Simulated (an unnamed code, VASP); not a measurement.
# Sb in two plane-wave programs, part 2 of 2

Aim: how closely do two programs agree when they are given the same cell, functional and k mesh? The cell is taken from a series of runs on this material, whose earlier steps may have relaxed, scaled, displaced or heated it; both programs get it as it stands.

VASP 6.6.1 and the unnamed code.

So far: Starting point; VASP: zone-centre phonons, PBE, pair 1; the unnamed code: zone-centre phonons, PBE, pair 1.

**4. Comparison**

Known differences besides the potentials themselves: fixed occupations in the unnamed code, narrow Gaussian smearing in VASP; the unnamed code cuts the interaction across the vacuum, VASP repeats the sheet with a dipole correction (LDIPOL); the data sets hold 30 valence electrons in the unnamed code (on its PAW soft_1 files) and 10 in VASP; the cutoff is 420 eV in the unnamed code and 500 eV in VASP. Total energies have different zeros and are not compared.

Compared:

| quantity | unnamed code | VASP | difference |
| --- | --- | --- | --- |
| optical mode 1 (cm⁻¹) | 154.7 | 156.5 | -1.17 % |
| optical mode 2 (cm⁻¹) | 157.5 | 159.4 | -1.17 % |
| optical mode 3 (cm⁻¹) | 194.5 | 197.9 | -1.70 % |

Modes are paired by rising frequency, not by their patterns, so a pair may set unlike modes beside each other; they are those without the splitting of longitudinal modes. Where the cell holds vacuum, a pressure given here is an average over it and none of the material.

**5. The unnamed code: zone-centre phonons, PBE, pair 2**

Second derivatives magnify differences that forces hide, and they need a tight electronic threshold.

The cell is taken from a series of runs on this material, whose earlier steps may have relaxed, scaled, displaced or heated it; both programs get it as it stands.

File input.yaml:

```yaml
crystal:
  lattice:
    - [4.2881878487, 0.0, 0.0]
    - [-2.1440939243, 3.5708457818, 0.0]
    - [0.0, 0.0, 27.08]
  atoms:
    - { symbol: Sb, position: [0.3315610165, 0.663122033, 0.3988888362] }
    - { symbol: Sb, position: [0.6684389835, 0.336877967, 0.339663601] }
  periodic: [true, true, false]
kpoints:
  mp_grid: { grid: [9, 9, 1] }
hamiltonian:
  xc: pbe
  pseudopotentials: { kind: paw, paw: { folder: soft_1 } }
scf:
  occupations: { method: fixed }
output:
  eigenvalues: true
phonons:
  method: dfpt
```

Command:

```sh
> dft run input.yaml --threads 4 --pin off --max-ram 16384MiB --backend cpu --events-out ev --progress --plain --runs-dir out
```

Numbers of over 12 decimals in the logs are rounded to 6 here.

Log:

```text
[...]
Crystal: 2 atoms, lattice volume = 414.661 Å³
Basis set: ecut = 420 eV, 8027 PW (Γ), exchange–correlation on 60×60×384 points (8 copies of the dense FFT grid, shifted against one another)
Bands: 19, of which v1, the nominal top of the filled ones, is band 15 counted from 1 (14 counted from 0)
Symmetry: 4 space group operations
[...]
k-point 2: bands = [... 11 lower, -11.2386, -7.1207, -5.9877, -5.2412, -3.5994, -1.6623, -1.4674, -0.0120]
  k-point 24: bands = [... 11 lower, -12.0686, -7.4619, -7.3787, -5.6763, -2.5172, -2.2697, -1.0254, 0.9617]
[...]
ASR residual: 1.642e-4 → 0.000e0 eV/Å²; symmetrization residual: 2.534e-5 eV/Å²
[...]
ASR residual per site (eV/Å²): 1.64e-4 1.12e-4
  Γ frequencies (cm⁻¹): 0.00 0.00 0.00 153.17 156.85 193.25
[...]
[key lines of the parts left out:]
SCF converged after 9 iterations
Free energy (F): -12968.970447 eV
Fermi energy:    -4.921827 eV
```

Elapsed: 34 s, on 4 threads of Arm Neoverse V1, shared host; peak memory 1.2 GiB.

**6. VASP: zone-centre phonons, PBE, pair 2**

The same cell, functional and mesh now go to VASP, with its own data sets.

File INCAR:

```
SYSTEM = Sb
PREC = Accurate
ENCUT = 500
EDIFF = 1E-08
NELM = 120
ISMEAR = 0
SIGMA = 0.01
LREAL = .FALSE.
ALGO = Normal
GGA = PE
NBANDS = 11
LORBIT = 11
LWAVE = .FALSE.
LCHARG = .FALSE.
ISIF = 2
LDIPOL = .TRUE.
IDIPOL = 3
DIPOL = 0.5 0.5 0.369
LVHAR = .TRUE.
IBRION = 8
LASPH = .TRUE.
GGA_COMPAT = .FALSE.
EFERMI = MIDGAP
NELMDL = -8
KPAR = 2
```

File POSCAR:

```
Sb
1.0
    4.2881878487      0.0000000000      0.0000000000
   -2.1440939243      3.5708457818      0.0000000000
    0.0000000000      0.0000000000     27.0800000000
Sb
2
Direct
    0.3315610165      0.6631220330      0.3988888362
    0.6684389835      0.3368779670      0.3396636010
```

File KPOINTS:

```
Automatic mesh
0
Gamma
9 9 1
0 0 0
```

Potentials, in the order of the species: Sb (PBE family, release 64).

Command:

```sh
> mpirun -np 2 vasp_std
```

Log:

```text
[... set-up lines as in an earlier step ...]
 entering main loop
       N       E                     dE             d eps       ncg     rms          rms(c)
DAV:   1     0.540551435403E+02    0.54055E+02   -0.24002E+03   550   0.529E+02
DAV:   2    -0.294847674892E+01   -0.57004E+02   -0.52756E+02   852   0.835E+01
DAV:   3    -0.804255376774E+01   -0.50941E+01   -0.50787E+01   773   0.328E+01
DAV:   4    -0.811984922527E+01   -0.77295E-01   -0.77284E-01   705   0.503E+00
[...]
DAV:  24    -0.808194137858E+01   -0.78617E-07   -0.28202E-10   629   0.701E-05    0.523E-06
DAV:  25    -0.808194139330E+01   -0.14727E-07    0.76649E-10   557   0.224E-05    0.215E-06
DAV:  26    -0.808194139799E+01   -0.46816E-08    0.83175E-10   438   0.107E-05
   1 F= -.80819414E+01 E0= -.80819414E+01  d E =0.000000E+00
 Linear response reoptimize wavefunctions to high precision
DAV:   1    -0.808194139858E+01   -0.59225E-09    0.85119E-10   538   0.414E-06
DAV:   2    -0.808194139858E+01   -0.25011E-11    0.86514E-10   425   0.106E-06
 Linear response DOF=           3
 Linear response progress:
[...]
RMM:   9    -0.232571428079E-01    0.89249E-07   -0.74182E-10  1037   0.118E-04    0.140E-05
RMM:  10    -0.232571973322E-01   -0.54524E-07   -0.35678E-10  1005   0.501E-05    0.252E-06
RMM:  11    -0.232571989766E-01   -0.16444E-08   -0.56192E-11  1059   0.131E-05    0.143E-06
 first order change of Fermi-energy  -0.41186E+00
 force on displaced ion       1 direction 2 :  -0.000  -5.657   0.258
 Linear response progress:
  Degree of freedom:   3/  3
       N       E                     dE             d eps       ncg     rms          rms(c)
RMM:   1    -0.394564918122E-01   -0.39456E-01    0.10925E-02  1132   0.103E+00
RMM:   2    -0.386111992019E-01    0.84529E-03   -0.15161E-03  1015   0.231E-01    0.122E-01
RMM:   3    -0.368975333412E-01    0.17137E-02   -0.28915E-03  1018   0.171E-01    0.708E-02
RMM:   4    -0.366012442334E-01    0.29629E-03   -0.15505E-04   990   0.575E-02    0.355E-02
[...]
RMM:  22    -0.366977069331E-01   -0.52769E-07   -0.27342E-09   937   0.345E-06    0.433E-07
RMM:  23    -0.366977225105E-01   -0.15577E-07   -0.32892E-09   807   0.171E-06    0.569E-07
RMM:  24    -0.366977224076E-01    0.10293E-09   -0.19558E-09   783   0.144E-06    0.175E-07
 first order change of Fermi-energy   0.21898E+01
 force on displaced ion       1 direction 3 :   0.000   0.256  -8.628
 Linear response finished
```

Parts of OUTCAR (step 6):

```text
  Total       -1.0407155     -0.2180568      0.1248504     -0.0000000     -0.0023790     -0.0000000
  in kB       -4.0211387     -0.8425324      0.4823995     -0.0000000     -0.0091920     -0.0000000
  external PRESSURE =      -1.4604239 kB  Pullay stress =       0.0000000 kB

 POSITION                                       TOTAL-FORCE (eV/Angst)
 -----------------------------------------------------------------------------------
      0.00000      2.36791     10.80191        -0.000000     -0.001459      0.079069
      2.14409      1.20294      9.19809         0.000000      0.001459     -0.079069
 -----------------------------------------------------------------------------------
    total drift:                               -0.000000     -0.000000      0.000002

[... 1 part as in an earlier step ...]

[... 1 further part left out ...]
```

**7. Side by side**

What differs besides the data sets and the points named for the pairs above, as far as they apply: the data sets hold 30 valence electrons in the unnamed code (on its PAW soft_1 files) and 10 in VASP. Total energies have different zeros and are not compared.

Compared:

| quantity | unnamed code | VASP | difference |
| --- | --- | --- | --- |
| optical mode 1 (cm⁻¹) | 153.2 | 155.0 | -1.17 % |
| optical mode 2 (cm⁻¹) | 156.8 | 158.7 | -1.14 % |
| optical mode 3 (cm⁻¹) | 193.2 | 196.6 | -1.69 % |

Modes are paired by rising frequency, not by their patterns, so a pair may set unlike modes beside each other; they are those without the splitting of longitudinal modes. Where the cell holds vacuum, a pressure given here is an average over it and none of the material.

**8. VASP: zone-centre phonons, PBE, pair 3**

Second derivatives magnify differences that forces hide, and they need a tight electronic threshold.

INCAR is that of step 6.

File POSCAR:

```
Sb
1.0
    4.1232575468      0.0000000000      0.0000000000
   -2.0616287734      3.7136796131      0.0000000000
    0.0000000000      0.0000000000     27.0800000000
Sb
2
Direct
    0.3349133255      0.6698266511      0.3988892315
    0.6650866745      0.3301733489      0.3396632057
```

KPOINTS is that of step 6.

Command:

```sh
> mpirun -np 2 vasp_std
```

Log:

```text
[... set-up lines as in an earlier step ...]
 entering main loop
       N       E                     dE             d eps       ncg     rms          rms(c)
DAV:   1     0.539848152861E+02    0.53985E+02   -0.24239E+03   550   0.534E+02
DAV:   2    -0.278778376355E+01   -0.56773E+02   -0.52434E+02   853   0.840E+01
DAV:   3    -0.804188516660E+01   -0.52541E+01   -0.52366E+01   814   0.333E+01
DAV:   4    -0.811938687971E+01   -0.77502E-01   -0.77488E-01   691   0.498E+00
[...]
DAV:  24    -0.808147117424E+01   -0.77546E-07   -0.26742E-10   626   0.692E-05    0.508E-06
DAV:  25    -0.808147118991E+01   -0.15673E-07    0.75254E-10   533   0.226E-05    0.177E-06
DAV:  26    -0.808147119420E+01   -0.42880E-08    0.82674E-10   432   0.103E-05
   1 F= -.80814712E+01 E0= -.80814712E+01  d E =0.000000E+00
 Linear response reoptimize wavefunctions to high precision
DAV:   1    -0.808147119473E+01   -0.53484E-09    0.85090E-10   536   0.432E-06
DAV:   2    -0.808147119475E+01   -0.15916E-10    0.85454E-10   449   0.110E-06
 Linear response DOF=           3
 Linear response progress:
[...]
RMM:   9    -0.235998313465E-01    0.85625E-07   -0.12484E-09  1039   0.124E-04    0.155E-05
RMM:  10    -0.235998650137E-01   -0.33667E-07   -0.49027E-10  1016   0.562E-05    0.347E-06
RMM:  11    -0.235998728594E-01   -0.78457E-08   -0.17352E-10  1052   0.134E-05    0.196E-06
 first order change of Fermi-energy   0.12743E+01
 force on displaced ion       1 direction 2 :  -0.000  -5.387  -0.248
 Linear response progress:
  Degree of freedom:   3/  3
       N       E                     dE             d eps       ncg     rms          rms(c)
RMM:   1    -0.393330143147E-01   -0.39333E-01    0.11883E-02  1136   0.103E+00
RMM:   2    -0.386060801535E-01    0.72693E-03   -0.14898E-03  1012   0.229E-01    0.122E-01
RMM:   3    -0.368941440666E-01    0.17119E-02   -0.29188E-03  1015   0.171E-01    0.708E-02
RMM:   4    -0.365955308343E-01    0.29861E-03   -0.15532E-04   986   0.575E-02    0.355E-02
[...]
RMM:  22    -0.366916285332E-01   -0.52137E-07   -0.13419E-09   930   0.337E-06    0.430E-07
RMM:  23    -0.366916444868E-01   -0.15954E-07   -0.19878E-09   806   0.161E-06    0.572E-07
RMM:  24    -0.366916441555E-01    0.33133E-09   -0.10939E-09   762   0.132E-06    0.185E-07
 first order change of Fermi-energy   0.32853E+01
 force on displaced ion       1 direction 3 :  -0.000  -0.249  -8.630
 Linear response finished
```

Hardware: 2 MPI ranks of Intel Xeon Platinum 8488C (Sapphire Rapids), shared host.

OUTCAR, selected parts (step 8):

```text
  Total       -0.1797354     -1.0749857      0.1255101      0.0000000      0.0031106      0.0000000
  in kB       -0.6944655     -4.1535525      0.4849484      0.0000000      0.0120189      0.0000000
  external PRESSURE =      -1.4543565 kB  Pullay stress =       0.0000000 kB

 POSITION                                       TOTAL-FORCE (eV/Angst)
 -----------------------------------------------------------------------------------
     -0.00000      2.48752     10.80192         0.000000      0.001973      0.079398
      2.06163      1.22616      9.19808         0.000000     -0.001973     -0.079398
 -----------------------------------------------------------------------------------
    total drift:                               -0.000000      0.000000      0.000003

[... 1 part as in an earlier step ...]

[... 1 further part left out ...]
```

**9. The unnamed code: zone-centre phonons, PBE, pair 3**

The same cell, functional and mesh now go to the unnamed code, which takes its cutoff from its data sets.

The cell is taken from a series of runs on this material, whose earlier steps may have relaxed, scaled, displaced or heated it; both programs get it as it stands.

input.yaml, the sections that differ from step 5:

```yaml
crystal:
  lattice:
    - [4.1232575468, 0.0, 0.0]
    - [-2.0616287734, 3.7136796131, 0.0]
    - [0.0, 0.0, 27.08]
  atoms:
    - { symbol: Sb, position: [0.3349133255, 0.6698266511, 0.3988892315] }
    - { symbol: Sb, position: [0.6650866745, 0.3301733489, 0.3396632057] }
  periodic: [true, true, false]
# kpoints, hamiltonian, scf, output, phonons: as in step 5
```

Command:

```sh
> dft run input.yaml --threads 4 --pin off --max-ram 16384MiB --backend cpu --events-out ev --progress --plain --runs-dir out
```

Log:

```text
[...]
Crystal: 2 atoms, lattice volume = 414.661 Å³
Basis set: ecut = 420 eV, 8053 PW (Γ), exchange–correlation on 60×60×384 points (8 copies of the dense FFT grid, shifted against one another)
Bands: 19, of which v1, the nominal top of the filled ones, is band 15 counted from 1 (14 counted from 0)
Symmetry: 4 space group operations
[...]
k-point 2: bands = [... 11 lower, -11.3071, -7.2744, -5.6104, -5.3061, -3.2873, -1.6304, -1.4870, -0.0606]
  k-point 24: bands = [... 11 lower, -12.0697, -7.5340, -7.4003, -5.6247, -2.5102, -2.4013, -1.4333, 0.6542]
[...]
ASR residual: 1.237e-4 → 0.000e0 eV/Å²; symmetrization residual: 5.695e-6 eV/Å²
[...]
ASR residual per site (eV/Å²): 1.11e-4 1.24e-4
  Γ frequencies (cm⁻¹): 0.00 0.00 0.00 153.04 157.03 193.24
[...]
[key lines of the parts left out:]
SCF converged after 9 iterations
Free energy (F): -12968.969979 eV
Fermi energy:    -4.913202 eV
```

The job ended after 39 s (4 threads of Arm Neoverse V1, shared host; peak memory 1.2 GiB).

**10. Differences**

What differs besides the data sets and the points named for the pairs above, as far as they apply: the data sets hold 30 valence electrons in the unnamed code (on its PAW soft_1 files) and 10 in VASP. Total energies have different zeros and are not compared.

Compared:

| quantity | unnamed code | VASP | difference |
| --- | --- | --- | --- |
| optical mode 1 (cm⁻¹) | 153.0 | 154.9 | -1.17 % |
| optical mode 2 (cm⁻¹) | 157.0 | 158.9 | -1.15 % |
| optical mode 3 (cm⁻¹) | 193.2 | 196.6 | -1.69 % |

Modes are paired by rising frequency, not by their patterns, so a pair may set unlike modes beside each other; they are those without the splitting of longitudinal modes. Where the cell holds vacuum, a pressure given here is an average over it and none of the material.

**11. Outcome**

```yaml
r_m_s_difference_of_the_optical_zone_centre_modes_each_program_s_sorted_by_frequency_zone_centre_phonons_pbe_pair_1: 2.5 cm⁻¹
difference_in_optical_mode_3_zone_centre_phonons_pbe_pair_1: -1.7 %
r_m_s_difference_of_the_optical_zone_centre_modes_each_program_s_sorted_by_frequency_zone_centre_phonons_pbe_pair_2: 2.4 cm⁻¹
difference_in_optical_mode_3_zone_centre_phonons_pbe_pair_2: -1.7 %
r_m_s_difference_of_the_optical_zone_centre_modes_each_program_s_sorted_by_frequency_zone_centre_phonons_pbe_pair_3: 2.4 cm⁻¹
difference_in_optical_mode_3_zone_centre_phonons_pbe_pair_3: -1.7 %
```

What this shows: The r.m.s. difference of the optical zone-centre modes, each program's sorted by frequency is 2.5 cm⁻¹ (zone-centre phonons, PBE, pair 1). The data sets hold unlike numbers of valence electrons (30 in the unnamed code and 10 in VASP), so part of the differences may come from the potentials. Among the rows given in per cent, the largest difference of the zone-centre phonons, PBE, pair 1 pair is in optical mode 3, -1.7 %. Among the rows given in per cent, the largest difference of the zone-centre phonons, PBE, pair 2 pair is in optical mode 3, -1.7 %. Among the rows given in per cent, the largest difference of the zone-centre phonons, PBE, pair 3 pair is in optical mode 3, -1.7 %. 1 further pair of this series is not shown here. How closely two codes agree says nothing of how well the functional describes the real material.

**Rerun: the dipole correction in a response run**

The input of VASP's phonon run in step 6 combines linear response (IBRION = 8) with the dipole correction (LDIPOL). VASP doesn't warn of that, but in this version the combination can spoil the modes that move atoms along the normal.

The rerun leaves the dipole correction out. Changes to INCAR:

```diff
-LDIPOL = .TRUE.
-IDIPOL = 3
-DIPOL = 0.5 0.5 0.369
-LVHAR = .TRUE.
-KPAR = 2
+KPAR = 4
```

KPAR shares the k points among the ranks. Before and after:

| run | LDIPOL |
| --- | --- |
| first run | on |
| rerun | off |
| finite displacements | on |

The modes in cm⁻¹, with imaginary ones negative and each column sorted, so that a row need not be the same vibration throughout:

| no. | first run | rerun | finite displacements | unnamed code, unchanged |
| --- | --- | --- | --- | --- |
| 1 | 0.0 | 0.0 | 0.0 | 0.0 |
| 2 | 0.0 | 0.0 | 0.0 | 0.0 |
| 3 | 0.0 | 0.0 | 0.0 | 0.0 |
| 4 | 155.0 | 155.0 | 155.0 | 153.2 |
| 5 | 158.7 | 158.7 | 158.6 | 156.8 |
| 6 | 196.6 | 196.5 | 196.4 | 193.2 |

Finite displacements (IBRION = 6) are an independent check, and do work with the dipole correction. Row by row, the rerun and that check differ by at most 0.1 cm⁻¹. The first run was on 2 MPI ranks of Intel Xeon Platinum 8488C (Sapphire Rapids), shared host. The new runs used another build of VASP 6.6.1, on 4 MPI ranks of AMD EPYC (Zen 3) in a virtual machine, shared host.

Other runs of this study shared this setting, and were rerun too (modes are numbered from the lowest):

| run | quantity | first | rerun |
| --- | --- | --- | --- |
| PBE phonon run, first cell vector 4.123 Å | mode 4 (cm⁻¹) | 156.5 | 156.5 |
|  | mode 5 (cm⁻¹) | 159.4 | 159.4 |
| PBE phonon run, first cell vector 4.123 Å (step 8) | mode 4 (cm⁻¹) | 154.9 | 154.9 |
|  | mode 5 (cm⁻¹) | 158.9 | 158.9 |

Row by row, the first run and the rerun differ by at most 0.2 cm⁻¹. Row by row, the rerun and the unnamed code differ by at most 3.3 cm⁻¹. The other numbers above are still those of the first settings.

[Lines on the potential files, build, host, timing and source positions are cut from VASP's logs without a mark.]

[Logs are printed without paths, hosts, clocks, repeated set-up lines and the standing remarks that a program may print on its own settings, such as how far it seeks lower states.]

[Hosts, paths, dates, database ids (printed as entryN), source tags and the programs' standing remarks are cut or masked in the printed files.]

[VASP runs that did not converge can be left out without a line of their own.]
